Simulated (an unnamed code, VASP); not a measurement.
# Cross-check of GaAs between VASP and the unnamed code, part 3 of 3

One calculation is typed for both programs; each brings its own data sets. How far apart do they land? The cell is taken from a series of runs on this material, whose earlier steps may have relaxed, scaled, displaced or heated it; both programs get it as it stands.

VASP 6.6.1 and the unnamed code.

So far: The structure; the unnamed code: zone-centre phonons, LDA; VASP: zone-centre phonons, LDA.

### 3. VASP: zone-centre phonons, LDA (continued)

Level of this step: LDA; plane waves and PAW (Ga_d, As) (VASP).

Numbers of over 12 decimals in the logs are rounded to 6 here.

Parts of OUTCAR (step 3):

```text
ion  position               nearest neighbor table
   1  0.000  0.000  0.000-   2 2.46   2 2.46   2 2.46   2 2.46
   2  0.750  0.750  0.750-   1 2.46   1 2.46   1 2.46   1 2.46

  LATTYP: Found a face centered cubic cell.
 ALAT       =     5.6768597704

 Subroutine GETGRP returns: Found 24 space group operations
 (whereof 24 operations were pure point group operations)

The static configuration has the point symmetry T_d .

 Found     72 irreducible k-points:

   k-points           NKPTS =     72   k-points in BZ     NKDIM =     72   number of bands    NBANDS=     15

   dimension x,y,z NGX =    30 NGY =   30 NGZ =   30
   dimension x,y,z NGXF=    60 NGYF=   60 NGZF=   60

   ENCUT  =  500.0 eV  36.75 Ry    6.06 a.u.   7.32  7.32  7.32*2*pi/ulx,y,z

   NELECT =      18.0000    total number of electrons

 k-points in reciprocal lattice and weights: Automatic mesh
   0.00000000  0.00000000  0.00000000       0.001
   0.08333333  0.00000000  0.00000000       0.005
   0.16666667  0.00000000  0.00000000       0.005
   0.25000000  0.00000000  0.00000000       0.005
   0.33333333  0.00000000  0.00000000       0.005
   0.41666667  0.00000000  0.00000000       0.005
   0.50000000  0.00000000  0.00000000       0.002
   0.08333333  0.08333333  0.00000000       0.003
   0.16666667  0.08333333  0.00000000       0.014
[...]
-0.33333333  0.50000000  0.16666667       0.007
  -0.25000000  0.50000000  0.25000000       0.003

 average (electrostatic) potential at core
       1 -67.6280       2 -53.9027

  Total       -0.6938160     -0.6938160     -0.6938160      0.0000000      0.0000000      0.0000000
  in kB      -24.3047077    -24.3047077    -24.3047077      0.0000000      0.0000000      0.0000000
  external PRESSURE =     -24.3047077 kB  Pullay stress =       0.0000000 kB

  energy-cutoff  :      500.00
  volume of cell :       45.74
      direct lattice vectors                 reciprocal lattice vectors
     0.000000000  2.838429885  2.838429885    -0.176153726  0.176153726  0.176153726
     2.838429885  0.000000000  2.838429885     0.176153726 -0.176153726  0.176153726
     2.838429885  2.838429885  0.000000000     0.176153726  0.176153726 -0.176153726

 POSITION                                       TOTAL-FORCE (eV/Angst)
 -----------------------------------------------------------------------------------
      0.00000      0.00000      0.00000         0.000000     -0.000000      0.000000
      4.25764      4.25764      4.25764        -0.000000      0.000000     -0.000000
 -----------------------------------------------------------------------------------
    total drift:                                0.000000      0.000000      0.000000

 MACROSCOPIC STATIC DIELECTRIC TENSOR (including local field effects in DFT)
 ------------------------------------------------------
          57.124327    -0.000000     0.000000
          -0.000000    57.124327    -0.000000
          -0.000000    -0.000000    57.124327
 ------------------------------------------------------

 PIEZOELECTRIC TENSOR (including local field effects)  for field in x, y, z        (C/m^2)
          XX          YY          ZZ          XY          YZ          ZX
  --------------------------------------------------------------------------------
  x     0.00000    -0.00000    -0.00000     0.00000     1.05986     0.00000
  y     0.00000     0.00000     0.00000    -0.00000     0.00000     1.05986
  z    -0.00000    -0.00000     0.00000     1.05986    -0.00000     0.00000

 BORN EFFECTIVE CHARGES (including local field effects) (in |e|, cummulative output)
 ---------------------------------------------------------------------------------
 ion    1
    1     2.22673     0.00000     0.00000
    2    -0.00000     2.22673    -0.00000
    3     0.00000    -0.00000     2.22673
 ion    2
    1    -2.22673    -0.00000    -0.00000
    2     0.00000    -2.22673     0.00000
    3    -0.00000     0.00000    -2.22673

 Eigenvectors and eigenvalues of the dynamical matrix
 ----------------------------------------------------

   1 f  =    7.707468 THz    48.427447 2PiTHz  257.093446 cm-1    31.875510 meV
             X         Y         Z           dx          dy          dz
      0.000000  0.000000  0.000000     0.718493    0.000000    0.000000
      4.257645  4.257645  4.257645    -0.695534   -0.000000    0.000000

   2 f  =    7.707468 THz    48.427447 2PiTHz  257.093446 cm-1    31.875510 meV
             X         Y         Z           dx          dy          dz
      0.000000  0.000000  0.000000     0.000000   -0.379555   -0.610057
      4.257645  4.257645  4.257645    -0.000000    0.367427    0.590564

   3 f  =    7.707468 THz    48.427447 2PiTHz  257.093446 cm-1    31.875510 meV
             X         Y         Z           dx          dy          dz
      0.000000  0.000000  0.000000    -0.000000   -0.610057    0.379555
      4.257645  4.257645  4.257645    -0.000000    0.590564   -0.367427

   4 f/i=    0.013416 THz     0.084297 2PiTHz    0.447517 cm-1     0.055485 meV
             X         Y         Z           dx          dy          dz
      0.000000  0.000000  0.000000    -0.010663   -0.678488    0.152670
      4.257645  4.257645  4.257645    -0.011015   -0.700884    0.157709

   5 f/i=    0.013416 THz     0.084297 2PiTHz    0.447517 cm-1     0.055485 meV
             X         Y         Z           dx          dy          dz
      0.000000  0.000000  0.000000     0.685468    0.015527    0.116879
      4.257645  4.257645  4.257645     0.708094    0.016039    0.120737

   6 f/i=    0.013416 THz     0.084297 2PiTHz    0.447517 cm-1     0.055485 meV
             X         Y         Z           dx          dy          dz
      0.000000  0.000000  0.000000    -0.117423    0.152252    0.668430
      4.257645  4.257645  4.257645    -0.121299    0.157278    0.690494

 MACROSCOPIC STATIC DIELECTRIC TENSOR IONIC CONTRIBUTION
 ------------------------------------------------------
           2.234484    -0.000000    -0.000000
          -0.000000     2.234484    -0.000000
          -0.000000    -0.000000     2.234484
 ------------------------------------------------------

 ELASTIC MODULI CONTR FROM IONIC RELAXATION (kBar)
 Direction    XX          YY          ZZ          XY          YZ          ZX
 --------------------------------------------------------------------------------
 XX          -0.0000      0.0000      0.0000     -0.0000      0.0000     -0.0000
 YY           0.0000     -0.0000      0.0000     -0.0000     -0.0000      0.0000
 ZZ           0.0000      0.0000     -0.0000      0.0000     -0.0000     -0.0000
 XY          -0.0000     -0.0000      0.0000   -141.4937      0.0000      0.0000
 YZ           0.0000     -0.0000     -0.0000      0.0000   -141.4937      0.0000
 ZX          -0.0000      0.0000     -0.0000      0.0000      0.0000   -141.4937
 --------------------------------------------------------------------------------

 PIEZOELECTRIC TENSOR IONIC CONTR  for field in x, y, z        (C/m^2)
          XX          YY          ZZ          XY          YZ          ZX
  --------------------------------------------------------------------------------
  x     0.00000    -0.00000    -0.00000     0.00000    -0.52909     0.00000
  y    -0.00000     0.00000    -0.00000     0.00000     0.00000    -0.52909
  z    -0.00000    -0.00000     0.00000    -0.52909     0.00000     0.00000
```

With a direct gap this small, the dielectric response converges slowly with the mesh, so tensor and charges are uncertain; a mesh that holds the point of the least gap tends to give too large a tensor.

### 4. Differences

Known differences besides the potentials themselves: VASP's response is taken on the typed mesh, the unnamed code refines its own for the field response alone; the data sets hold 28 valence electrons in the unnamed code (on its PAW soft_1 files) and 18 in VASP; the cutoff is 420 eV in the unnamed code and 500 eV in VASP; VASP's log shows a relativistic correction to its local exchange, the unnamed code's none. Total energies have different zeros and are not compared.

The two programs side by side:

| quantity | unnamed code | VASP | difference |
| --- | --- | --- | --- |
| optical mode 1 to 3 (cm⁻¹) | 256.1 | 257.1 | -0.39 % |

Not compared: the dielectric constant (VASP's run gives none, or none that is converged on this mesh at a gap this small). Modes are paired by rising frequency, not by their patterns, so a pair may set unlike modes beside each other; they are those without the splitting of longitudinal modes.

### 5. What the set-up changes

Further runs change the set-up of one program: the unnamed code's method, potentials or start, or VASP's data sets, cutoff or form of LDA. The table gives that difference for each run.

| run | optical mode 1 to 3 (%) |
| --- | --- |
| as above | -0.39 |
| VASP with the data sets Ga_d and As_d and a cutoff of 600 eV | -0.56 |

### 6. Summary of results

```
r.m.s. difference of the optical zone-centre modes, each program's sorted by frequency (zone-centre phonons, LDA) : 1.0 cm⁻¹
```

**Reading.** The r.m.s. difference of the optical zone-centre modes, each program's sorted by frequency is 1.0 cm⁻¹ (zone-centre phonons, LDA). The data sets hold unlike numbers of valence electrons (28 in the unnamed code and 18 in VASP), so part of the differences comes from the potentials. Zone-centre phonons, LDA, VASP with the data sets Ga_d and As_d and a cutoff of 600 eV: the difference in optical mode 1 to 3 goes from -0.39 to -0.56 %. How closely two codes agree says nothing of how well the functional describes the real material.

### A fault in the set-up: too coarse a k mesh for the dielectric tensor

The dielectric tensor of VASP's phonon run of GaAs at LDA with ENCUT = 500 comes from a 12×12×12 mesh. It converges far more slowly with the k mesh than the energy does, because the transitions with the least energy weigh most and often lie in a small part of the zone. VASP doesn't warn of that, so only denser meshes can show it.

The rerun has a denser mesh (without the modes, to save time). Changes to INCAR:

```diff
-IBRION = 8
-KPAR = 2
```

KPOINTS:

```
Automatic mesh
0
Gamma
48 48 48
0 0 0
```

VASP rounds the bands to 16 for these ranks. The runs of the test:

| run | k mesh | ε∞ xx | Born charge xx of the first Ga (e) | Born charge xx of the first As (e) |
| --- | --- | --- | --- | --- |
| first run | 12×12×12 | 57.124 | 2.227 | -2.227 |
| the same again | 12×12×12 | 57.124 | 2.227 | -2.227 |
| test | 18×18×18 | 27.048 | 2.148 | -2.148 |
| test | 24×24×24 | 19.929 | 2.132 | -2.132 |
| test | 36×36×36 | 16.447 | 2.125 | -2.125 |
| rerun | 48×48×48 | 15.688 | 2.123 | -2.123 |

The series hasn't fully settled: in its last step ε∞ xx goes from 16.447 to 15.688 (-4.6 %), so the rerun's values aren't final. The first run was on 2 MPI ranks of Intel Xeon 6975P-C (Granite Rapids), shared host. The new runs used another build of VASP 6.6.1, and the rerun was on 8 MPI ranks of AMD EPYC (Zen 3) in a virtual machine, shared host.

The same test was made on these other runs of the study (* still moving at the end of its series):

| run | quantity | first | rerun |
| --- | --- | --- | --- |
| LDA phonon run, Ga_d + As_d, rerun on 36×36×36 | ε∞ xx | 60.822 | 16.605* |

ε∞ xx goes from 57.124 to 15.688 (-72.5 %), the Born charge xx of the first Ga goes from 2.227 to 2.123 e (-4.7 %) and the Born charge xx of the first As goes from -2.227 to -2.123 e (-4.7 %). The new values replace the first ones. Whatever else rests on the first run is still printed as it gave it, and may be off too.

[Lines on the potential files, build, host, timing and source positions are cut from VASP's logs without a mark.]

[Logs are printed without paths, hosts, clocks, repeated set-up lines and the standing remarks that a program may print on its own settings, such as how far it seeks lower states.]

[Hosts, paths, dates, database ids (printed as entryN), source tags and the programs' standing remarks are cut or masked in the printed files.]
